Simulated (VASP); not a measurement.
# Ir: surface energy and work function by face

Which face of Ir is cheapest, and which holds its electrons hardest?

Program: VASP 6.6.1. Level of theory: PBEsol; plane waves and PAW (Ir). Results are calculated unless marked as measured.

This is a report of a sequence of runs, with most program output left out.

## Step 1: Starting point

Symmetry: Fm-3m, No. 225, cubic system. The conventional cell has a = 3.840 Å, b = 3.840 Å, c = 3.840 Å, α = 90.00°, β = 90.00°, γ = 90.00°. Ir has 12 Ir at 2.72 Å nearest.

## Step 2: The bulk reference, job relaxation, k-mesh 17×17×17

The bulk crystal is relaxed first, so that the slabs are cut at this functional's lattice.

File INCAR:

```
SYSTEM = Ir
PREC = Accurate
ENCUT = 420
EDIFF = 1E-06
NELM = 120
ISMEAR = 1
SIGMA = 0.15
LREAL = .FALSE.
ALGO = Normal
GGA = PS
NBANDS = 10
LASPH = .TRUE.
LORBIT = 11
LWAVE = .FALSE.
LCHARG = .FALSE.
KPAR = 4
IBRION = 2
NSW = 30
ISIF = 3
EDIFFG = -0.01
POTIM = 0.4
```

File POSCAR:

```
Ir
1.0
    0.0000000000      1.9200000000      1.9200000000
    1.9200000000      0.0000000000      1.9200000000
    1.9200000000      1.9200000000      0.0000000000
Ir
1
Direct
    0.0000000000      0.0000000000      0.0000000000
```

File KPOINTS:

```
Automatic mesh
0
Gamma
17 17 17
0 0 0
```

Potentials, in the order of the species: Ir (PBE family, release 64).

Run with:

```
$ mpirun -np 4 vasp_std
```

The job ended after 6 s (4 MPI ranks of Intel Xeon 6975P-C (Granite Rapids), shared host; peak memory 0.53 GiB; 22 s of CPU time).

This run has no spin polarisation. Its electron count is odd, so without a moment it is a metal by construction. The PAW data sets were made with PBE, which is usual practice but a small mismatch for other functionals. The run keeps the 48 symmetry operations of its start, so it cannot find a distortion of lower symmetry.

The steps of the relaxation:

```csv
step,energy less that of the first step (eV),largest force (eV/Å),pressure (GPa),volume (Å³)
1,0.0000,0.0000,-2.02,14.16
2,0.0037,0.0000,6.27,13.87
3,-0.0005,0.0000,0.00,14.08
```

```
conventional cell, symmetrised  before  after  change
                         a (Å)   3.840  3.833  -0.2 %
                         b (Å)   3.840  3.833  -0.2 %
                         c (Å)   3.840  3.833  -0.2 %
              volume (Å³/atom)   14.16  14.08  -0.5 %
```

Final coordinates:

```cif
data_structure
_symmetry_space_group_name_H-M 'P 1'
_symmetry_Int_Tables_number 1
_cell_length_a 2.7105
_cell_length_b 2.7105
_cell_length_c 2.7105
_cell_angle_alpha 60.000
_cell_angle_beta 60.000
_cell_angle_gamma 60.000
_cell_volume 14.08
loop_
_atom_site_label
_atom_site_type_symbol
_atom_site_fract_x
_atom_site_fract_y
_atom_site_fract_z
_atom_site_occupancy
Ir1 Ir 0.00000 0.00000 0.00000 1
```

Numbers from this step:

```
electronic cycles                               : 25
electrons                                       : 9
free energy (TOTEN)                             : -9.821 eV
Fermi energy                                    : 10.21 eV
labelled metallic, from the levels on this mesh : yes
```

The run ended after 3 ionic steps, 0.000 eV below its first step, once forces and stress met EDIFFG = -0.01.

Energy at zero smearing: -9.82098 eV.

## Step 3: The bulk reference, job self-consistent run, k-mesh 21×21×21

File INCAR:

```
SYSTEM = Ir
PREC = Normal
ENCUT = 320
EDIFF = 1E-06
NELM = 120
ISMEAR = 1
SIGMA = 0.15
LREAL = .FALSE.
ALGO = Fast
GGA = PS
NBANDS = 10
LASPH = .TRUE.
LORBIT = 11
LWAVE = .FALSE.
LCHARG = .FALSE.
KPAR = 4
```

File POSCAR:

```
Ir
1.0
    0.0000000000      1.9166414917      1.9166414917
    1.9166414917      0.0000000000      1.9166414917
    1.9166414917      1.9166414917      0.0000000000
Ir
1
Direct
    0.0000000000      0.0000000000      0.0000000000
```

File KPOINTS:

```
Automatic mesh
0
Gamma
21 21 21
0 0 0
```

Run with:

```
$ mpirun -np 4 vasp_std
```

It took 2.8 s on 4 MPI ranks; peak memory 0.44 GiB; 8.6 s of CPU time.

Numbers from this step:

```
electronic cycles       : 16
free energy (TOTEN)     : -9.820 eV
energy at zero smearing : -9.820 eV
Fermi energy            : 10.35 eV
```

Energy at zero smearing: -9.81999 eV.

The run ends at a pressure of -0.70 GPa.

## Step 4: Relaxing the slab, 7 atoms, face Ir(111)

System of this step: Ir(111). The cell holds 7 atoms: 7 Ir. Cell: a = 2.711 Å, b = 2.711 Å, c = 28.279 Å, α = 90.0°, β = 90.0°, γ = 60.0°. It derives from Ir. 7 layers of fcc Ir, cut at this functional's lattice. Vacuum lies along c.

All atoms relax at the fixed cell.

File INCAR:

```
SYSTEM = Ir
PREC = Normal
ENCUT = 320
EDIFF = 1E-05
NELM = 120
ISMEAR = 1
SIGMA = 0.15
LREAL = .FALSE.
ALGO = Fast
GGA = PS
NBANDS = 39
LASPH = .TRUE.
LORBIT = 11
LWAVE = .FALSE.
LCHARG = .FALSE.
KPAR = 4
IBRION = 2
NSW = 40
ISIF = 2
EDIFFG = -0.03
POTIM = 0.4
MAXMIX = 40
```

File POSCAR:

```
Ir
1.0
    2.7105403918      0.0000000000      0.0000000000
    1.3552701959      2.3473968373      0.0000000000
    0.0000000000      0.0000000000     28.2788817741
Ir
7
Direct
    0.0000000000      0.0000000000      0.2652155800
    0.3333333300      0.3333333300      0.3434770500
    0.6666666700      0.6666666700      0.4217385300
    0.0000000000      0.0000000000      0.5000000000
    0.3333333300      0.3333333300      0.5782614700
    0.6666666700      0.6666666700      0.6565229500
    0.0000000000      0.0000000000      0.7347844200
```

File KPOINTS:

```
Automatic mesh
0
Gamma
15 15 1
0 0 0
```

Run with:

```
$ mpirun -np 4 vasp_std
```

The job ended after 73 s (4 MPI ranks; peak memory 0.77 GiB).

The run keeps the 12 symmetry operations of its start, so it cannot find a distortion of lower symmetry.

The steps of the relaxation:

```
step  energy less that of the first step (eV)  largest force (eV/Å)
   1                                   0.0000                0.5424
   2                                  -0.0241                0.1877
   3                                  -0.0260                0.1413
   4                                  -0.0277                0.0547
   5                                  -0.0279                0.0599
   6                                  -0.0285                0.0441
   7                                  -0.0297                0.0385
   8                                  -0.0296                0.0552
   9                                  -0.0302                0.0384
  10                                  -0.0302                0.0405
  11                                  -0.0302                0.0409
  12                                  -0.0302                0.0379
  13                                  -0.0301                0.0429
  14                                  -0.0302                0.0090
```

The atoms that moved most (Å):

```csv
atom,dx,dy,dz,length
Ir1,0.000,0.000,0.052,0.052
Ir7,0.000,0.000,-0.052,0.052
Ir3,0.000,0.000,-0.008,0.008
Ir5,0.000,0.000,0.008,0.008
```

Final coordinates:

```xyz
7
Lattice="2.7105 0.0000 0.0000 1.3553 2.3474 0.0000 0.0000 0.0000 28.2789" Properties=species:S:1:pos:R:3
Ir    0.0000    0.0000    7.5524
Ir    1.3553    0.7825    9.7172
Ir    2.7105    1.5649   11.9179
Ir    0.0000    0.0000   14.1394
Ir    1.3553    0.7825   16.3610
Ir    2.7105    1.5649   18.5617
Ir    0.0000    0.0000   20.7265
```

This step gave:

| Property | Result |
| --- | --- |
| electronic cycles | 103 |
| electrons | 63 |
| free energy (TOTEN) | -66.6504 eV |
| energy at zero smearing | -66.6510 eV |
| Fermi energy | 3.135 eV |

The run ended after 14 ionic steps, 0.030 eV below its first step, once the forces on the free atoms met EDIFFG = -0.03.

The program warns that the highest band is occupied in this run, so too few bands may distort its numbers.

## Step 5: Vacuum level and density of states, 7 atoms, face Ir(111)

A static run writes the electrostatic potential without exchange and correlation (LVHAR), which is flat in the vacuum and gives the level to count from. The dipole correction cancels the field that unlike faces would set up across the vacuum.

File INCAR:

```
SYSTEM = Ir
PREC = Normal
ENCUT = 320
EDIFF = 1E-06
NELM = 120
ISMEAR = 1
SIGMA = 0.15
LREAL = .FALSE.
ALGO = Fast
GGA = PS
NBANDS = 39
LASPH = .TRUE.
LORBIT = 11
LWAVE = .FALSE.
LCHARG = .TRUE.
KPAR = 4
IDIPOL = 3
LDIPOL = .TRUE.
DIPOL = 0.5 0.5 0.5
LVHAR = .TRUE.
LVACPOTAV = .TRUE.
NEDOS = 1500
```

File POSCAR:

```
Ir
1.0
    2.7105403918      0.0000000000      0.0000000000
    1.3552701959      2.3473968373      0.0000000000
    0.0000000000      0.0000000000     28.2788817741
Ir
7
Direct
    0.0000000000      0.0000000000      0.2670668145
    0.3333333300      0.3333333300      0.3436197621
    0.6666666700      0.6666666700      0.4214408261
    0.0000000000      0.0000000000      0.5000000000
    0.3333333300      0.3333333300      0.5785591739
    0.6666666700      0.6666666700      0.6563802379
    0.0000000000      0.0000000000      0.7329331855
```

KPOINTS is that of step 4.

Run with:

```
$ mpirun -np 4 vasp_std
```

Run time: 19 s. Hardware: 4 MPI ranks; peak memory 0.73 GiB.

This step gave:

```yaml
electronic_cycles: 30
fermi_energy: 3.134 eV
dipole_moment: 0, 0, 0 e·Å
vacuum_levels: 8.706, 8.706 eV
work_functions_of_the_upper_and_lower_face: 5.572, 5.572 eV
```

The planar average of the electrostatic potential oscillates, so the rows of the table below give means over windows of 2.24 Å about each position, cut where the curve ends. Its maxima inside the range that stand out by 2 % of the span (Å: eV): 8.6: -2.29, 10.8: -2.20, 13.0: -1.90, 15.3: -1.90, 17.5: -2.20, 19.6: -2.29. Its minima: 7.5: -18.0, 9.8: -18.6, 11.9: -18.5, 14.1: -18.6, 16.4: -18.5, 18.5: -18.6, 20.8: -18.0.

Zero at the Fermi level. Planar average of the electrostatic potential against height; means over each step:

height (Å), planar average of the electrostatic potential (eV) and a bar from the least value:
```
     1.12        5.6 ##############################
     3.36        5.6 ##############################
     5.60        4.2 ###########################
     7.84      -10.0 #
    10.08      -10.4 
    12.32      -10.3 #
    14.56      -10.3 #
    16.80      -10.4 
    19.04      -10.6 
    21.28       -7.4 ######
    23.52        5.4 ##############################
    25.76        5.6 ##############################
    28.00        5.6 ##############################
```

Density of states in the PAW spheres, an atom over height of the layer and energy from the Fermi level.

Ten even steps from '_' (0.25 states/eV) to '@' (2.00 states/eV), each cell a mean:
```
++++======++++
++--::--::--++
++----::----++
**==--++--==**
++--::::::--++
++--++++++--++
++::==--==::++
==----==----==
**----------**
@@++++==++++@@
####%%##%%####
******##******
::++++++++++::
::==++++++==::
--==========--
::----------::
::--::==::--::
==++------++==
--**==--==**--
..++++++++++..
__==--::--==__
__::::::::::__
```
Columns: height of the layer (Å) from 7.6 to 20.7; rows upwards: energy from the Fermi level (eV) from -7.9 to 0.5.

Valence density in the ca plane at fractional y = 0.000, with atoms of Ir within 0.2 Å of it. It is the smooth field of the valence electrons, not physical close to the nuclei.

Values in e/Å³, 5 rows by 16 columns, each cell a mean:
```
0.4 0.3 0.4 0.6 1.8 0.9 0.4 0.3 0.3 0.4 1.2 1.6 0.2 0.0 0.0 0.0
0.7 0.4 0.8 0.4 0.8 0.5 0.7 0.5 0.6 0.6 0.6 0.7 0.1 0.0 0.0 0.0
0.9 0.5 1.0 0.4 0.5 0.4 0.8 0.7 0.7 0.8 0.4 0.4 0.1 0.0 0.0 0.0
0.6 0.4 0.6 0.5 1.1 0.6 0.6 0.4 0.5 0.5 0.8 1.0 0.1 0.0 0.0 0.0
0.3 0.2 0.3 0.6 2.1 1.0 0.3 0.3 0.3 0.4 1.3 1.9 0.2 0.0 0.0 0.0
```
Columns run along c (16.0 Å, from fractional 0.34 to 0.91 of the cell), rows up along a (2.7 Å). Atoms in or near the plane, at fractional coordinates: Ir at (0.50, 0.00), Ir at (0.73, 0.00).

Only the dipole across the slab is computed (IDIPOL = 3); zeros along the plane are no results.

The program warns that the highest band is occupied in this run, so too few bands may distort its numbers.

The map of layer states is cut here 0.5 eV above the Fermi level, so it leaves out the states above that.

The vacuum level lies 5.57 eV above the Fermi level at the upper face; both faces agree, as the slab has next to no dipole.

The program found no field-free point at its default tolerance, but its printed level agrees with the flat part of the planar average.

On this mesh the fine structure of the density of states is sampling noise, and high empty states may be cut by the number of bands.

## Step 6: Surface relaxation, 7 atoms, face Ir(100)

File INCAR:

```
SYSTEM = Ir
PREC = Normal
ENCUT = 320
EDIFF = 1E-05
NELM = 120
ISMEAR = 1
SIGMA = 0.15
LREAL = .FALSE.
ALGO = Fast
GGA = PS
NBANDS = 39
LASPH = .TRUE.
LORBIT = 11
LWAVE = .FALSE.
LCHARG = .FALSE.
KPAR = 4
IBRION = 2
NSW = 40
ISIF = 2
EDIFFG = -0.03
POTIM = 0.4
MAXMIX = 40
```

File POSCAR:

```
Ir
1.0
    2.7105403918      0.0000000000      0.0000000000
    0.0000000000      2.7105403918      0.0000000000
    0.0000000000      0.0000000000     26.4998489502
Ir
7
Direct
    0.0000000000      0.0000000000      0.2830204800
    0.5000000000      0.5000000000      0.3553469900
    0.0000000000      0.0000000000      0.4276734900
    0.5000000000      0.5000000000      0.5000000000
    0.0000000000      0.0000000000      0.5723265100
    0.5000000000      0.5000000000      0.6446530100
    0.0000000000      0.0000000000      0.7169795200
```

File KPOINTS:

```
Automatic mesh
0
Gamma
11 11 1
0 0 0
```

Run with:

```
$ mpirun -np 4 vasp_std
```

Wall time 44 s (4 MPI ranks); peak memory 0.72 GiB; 2.9 min of CPU time.

The run keeps the 16 symmetry operations of its start, so it cannot find a distortion of lower symmetry.

Relaxation path:

| step | energy less that of the first step (eV) | largest force (eV/Å) |
| --- | --- | --- |
| 1 | 0.0000 | 1.0429 |
| 2 | -0.0991 | 0.3096 |
| 3 | -0.1029 | 0.1430 |
| 4 | -0.1058 | 0.0844 |
| 5 | -0.1064 | 0.0891 |
| 6 | -0.1076 | 0.0612 |
| 7 | -0.1098 | 0.0390 |
| 8 | -0.1083 | 0.1020 |
| 9 | -0.1102 | 0.0290 |

The atoms that moved most (Å):

```
atom     dx     dy      dz  length
 Ir1  0.000  0.000   0.080   0.080
 Ir7  0.000  0.000  -0.080   0.080
 Ir6  0.000  0.000   0.018   0.018
 Ir2  0.000  0.000  -0.018   0.018
```

The relaxed structure:

```xyz
7
Lattice="2.7105 0.0000 0.0000 0.0000 2.7105 0.0000 0.0000 0.0000 26.4998" Properties=species:S:1:pos:R:3
Ir    0.0000    0.0000    7.5805
Ir    1.3553    1.3553    9.3988
Ir    0.0000    0.0000   11.3330
Ir    1.3553    1.3553   13.2499
Ir    0.0000    0.0000   15.1669
Ir    1.3553    1.3553   17.1011
Ir    0.0000    0.0000   18.9194
```

This step gave:

| Quantity | Value |
| --- | --- |
| electronic cycles | 78 |
| free energy (TOTEN) | -65.6540 eV |
| energy at zero smearing | -65.6505 eV |
| Fermi energy | 2.346 eV |

The run ended after 9 ionic steps, 0.110 eV below its first step, once the forces on the free atoms met EDIFFG = -0.03.

## Step 7: Potential and states of the slab, 7 atoms, face Ir(100)

File INCAR:

```
SYSTEM = Ir
PREC = Normal
ENCUT = 320
EDIFF = 1E-06
NELM = 120
ISMEAR = 1
SIGMA = 0.15
LREAL = .FALSE.
ALGO = Fast
GGA = PS
NBANDS = 39
LASPH = .TRUE.
LORBIT = 11
LWAVE = .FALSE.
LCHARG = .TRUE.
KPAR = 4
IDIPOL = 3
LDIPOL = .TRUE.
DIPOL = 0.5 0.5 0.5
LVHAR = .TRUE.
LVACPOTAV = .TRUE.
NEDOS = 1500
```

File POSCAR:

```
Ir
1.0
    2.7105403918      0.0000000000      0.0000000000
    0.0000000000      2.7105403918      0.0000000000
    0.0000000000      0.0000000000     26.4998489502
Ir
7
Direct
    0.0000000000      0.0000000000      0.2860566654
    0.5000000000      0.5000000000      0.3546730986
    0.0000000000      0.0000000000      0.4276615415
    0.5000000000      0.5000000000      0.5000000000
    0.0000000000      0.0000000000      0.5723384585
    0.5000000000      0.5000000000      0.6453269014
    0.0000000000      0.0000000000      0.7139433346
```

KPOINTS is that of step 6.

Run with:

```
$ mpirun -np 4 vasp_std
```

The job ended after 17 s (4 MPI ranks; peak memory 0.7 GiB).

Numbers from this step:

```yaml
electronic_cycles: 32
free_energy_toten: -65.6501 eV
energy_at_zero_smearing: -65.6467 eV
fermi_energy: 2.349 eV
vacuum_levels: 8.061, 8.061 eV
work_functions_of_the_upper_and_lower_face: 5.712, 5.712 eV
```

The planar average of the electrostatic potential oscillates, so the rows of the table below give means over windows of 1.88 Å about each position, cut where the curve ends. Its maxima inside the range that stand out by 2 % of the span (Å: eV): 8.5: -5.65, 10.4: -4.29, 12.3: -4.55, 14.2: -4.55, 16.1: -4.29, 18.0: -5.65. Its minima: 7.6: -14.9, 9.4: -15.6, 11.4: -15.4, 13.2: -15.5, 15.1: -15.4, 17.1: -15.6, 18.9: -14.9.

Zero at the Fermi level. The planar average of the electrostatic potential by height; means over each step:

```csv
height (Å),planar average of the electrostatic potential (eV)
0.94,5.71
2.82,5.71
4.70,5.64
6.58,-1.83
8.46,-10.9
10.34,-10.0
12.22,-10.2
14.10,-10.2
15.98,-10.0
17.86,-10.9
19.74,-3.74
21.62,5.60
23.50,5.71
25.38,5.71
```

Density of states in the PAW spheres, an atom over height of the layer and energy from the Fermi level.

Ten even steps from '_' (0.16 states/eV) to '@' (1.63 states/eV), each cell a mean:
```
**++++++++++**
%%++++**++++%%
%%==--==--==%%
@@====--====@@
##++++++++++##
%%==##==##==%%
@@--******--@@
##==--++--==##
@@====++====@@
%%##******##%%
##@@@@@@@@@@##
++##@@##@@##++
--++**##**++--
==++**##**++==
--++++==++++--
==**==++==**==
--**--++--**--
==%%==++==%%==
==%%**++**%%==
::**********::
__--==--==--__
__::------::__
```
Columns: height of the layer (Å) from 7.6 to 18.9 (not evenly spaced); rows upwards: energy from the Fermi level (eV) from -7.9 to 0.5.

## A check: too few bands

The log of the relaxation in step 4 has this warning:

```text
|     Your highest band is occupied at some k-points! Unless you are          |
|     performing a calculation for an insulator or semiconductor, without     |
|     unoccupied bands, you have included TOO FEW BANDS!! Please increase     |
|     the parameter NBANDS in file INCAR to ensure that the highest band      |
|     is unoccupied at all k-points. It is always recommended to include      |
|     a few unoccupied bands to accelerate the convergence of                 |
|     molecular-dynamics runs (even for insulators or semiconductors),        |
|     since the presence of unoccupied bands improves wavefunction            |
|     prediction and helps to suppress 'band-crossings'.                      |
```

With 39 bands, the top one holds electrons at some k points. With no empty band above it, the run can't tell whether further states should hold some too. If they should, the Fermi level and all that follows from it are off.

The rerun has more bands. Changes to INCAR:

```diff
-NBANDS = 39
+NBANDS = 64
```

Started by `mpirun -np 4 vasp_std`, it ends with:

```text
RMM:   5    -0.666498966771E+02    0.10569E-04   -0.11848E-05  2612   0.115E-02    0.442E-02
RMM:   6    -0.666499120216E+02   -0.15345E-04   -0.72885E-06  2548   0.844E-03    0.379E-02
RMM:   7    -0.666499172985E+02   -0.52769E-05   -0.22623E-06  2446   0.549E-03
   7 F= -.66649917E+02 E0= -.66650598E+02  d E =-.189901E-02
 curvature:  -3.07 expect dE=-0.290E-03 dE for cont linesearch -0.239E-03
 trial: gam=-0.17498 g(F)=  0.943E-04 g(S)=  0.000E+00 ort = 0.228E-03 (trialstep = 0.181E+01)
 search vector abs. value=  0.349E-04
 reached required accuracy - stopping structural energy minimisation
```

The runs side by side:

| run | bands | energy (eV) | Fermi energy (eV) | wall time |
| --- | --- | --- | --- | --- |
| first run | 39 | -66.6510 | 3.135 | 73 s |
| the same again | 39 | -66.6510 | 3.135 | 2.4 min |
| test | 56 | -66.6510 | 3.133 | 2.7 min |
| rerun | 64 | -66.6506 | 3.134 | 2.1 min |

The last step of the series changes these results by at most 0.002 eV, which is about how well the rerun is converged in this setting. The warning on the bands is gone from the rerun's log. The first run was on 4 MPI ranks of Intel Xeon 6975P-C (Granite Rapids), shared host. The new runs used another build of VASP 6.6.1, on 4 MPI ranks of AMD EPYC (Zen 3) in a virtual machine, shared host.

The energy goes from -66.6510 to -66.6506 eV and the Fermi energy goes from 3.135 to 3.134 eV. The other numbers above are still those of the first settings.

## Rerun: too few bands

The log of the work-function run in step 5 has this warning:

```text
|     Your highest band is occupied at some k-points! Unless you are          |
|     performing a calculation for an insulator or semiconductor, without     |
|     unoccupied bands, you have included TOO FEW BANDS!! Please increase     |
|     the parameter NBANDS in file INCAR to ensure that the highest band      |
|     is unoccupied at all k-points. It is always recommended to include      |
|     a few unoccupied bands to accelerate the convergence of                 |
|     molecular-dynamics runs (even for insulators or semiconductors),        |
|     since the presence of unoccupied bands improves wavefunction            |
|     prediction and helps to suppress 'band-crossings'.                      |
```

With 39 bands, the top one holds electrons at some k points. With no empty band above it, the run can't tell whether further states should hold some too. If they should, the Fermi level and all that follows from it are off.

The log of the same run has this warning:

```text
|     Did not find any points to average over, which means that no vacuum     |
|     field-free region was found. Please increase the size of  your cell     |
|     in the dimension of the dipole correction to obtain accurate            |
|     workfunction values.                                                    |
```

Levels are measured from the potential in the vacuum, so it has to be flat there. Widening the vacuum shows whether it was wide enough.

The rerun has more bands and has 16 Å more vacuum, with the slab unchanged. Changes to INCAR:

```diff
-NBANDS = 39
+NBANDS = 64
```

The runs of the test:

| run | bands | cell height (Å) | work function, upper face (eV) | wall time |
| --- | --- | --- | --- | --- |
| first run | 39 | 28.3 | 5.572 | 19 s |
| the same again | 39 | 28.3 | 5.572 | 34 s |
| test | 56 | 36.3 | 5.567 | 68 s |
| rerun | 64 | 44.3 | 5.569 | 1.9 min |

The last two rows agree within 0.003 eV, so these results are converged in these settings to about that. The warning on the bands is gone from the rerun's log. The rerun's log still has the warning on the vacuum. The first run was on 4 MPI ranks of Intel Xeon 6975P-C (Granite Rapids), shared host. The new runs used another build of VASP 6.6.1, on 4 MPI ranks of AMD EPYC (Zen 3) in a virtual machine, shared host.

The work function at the upper face goes from 5.572 to 5.569 eV (0.0 %). The other numbers above are still those of the first settings.

(Continued in part 2 of 2.)

[Lines on the potential files, build, host, timing and source positions are cut from VASP's logs without a mark.]

[Logs are printed without paths, hosts, clocks, repeated set-up lines and the standing remarks that a program may print on its own settings, such as how far it seeks lower states.]

[Hosts, paths, dates, database ids (printed as entryN), source tags and the programs' standing remarks are cut or masked in the printed files.]

[Runs that stopped without an error message from VASP are left out.]

[In band tables of VASP the shares of atoms and orbitals are scaled to a sum of 1 inside the atoms' spheres.]
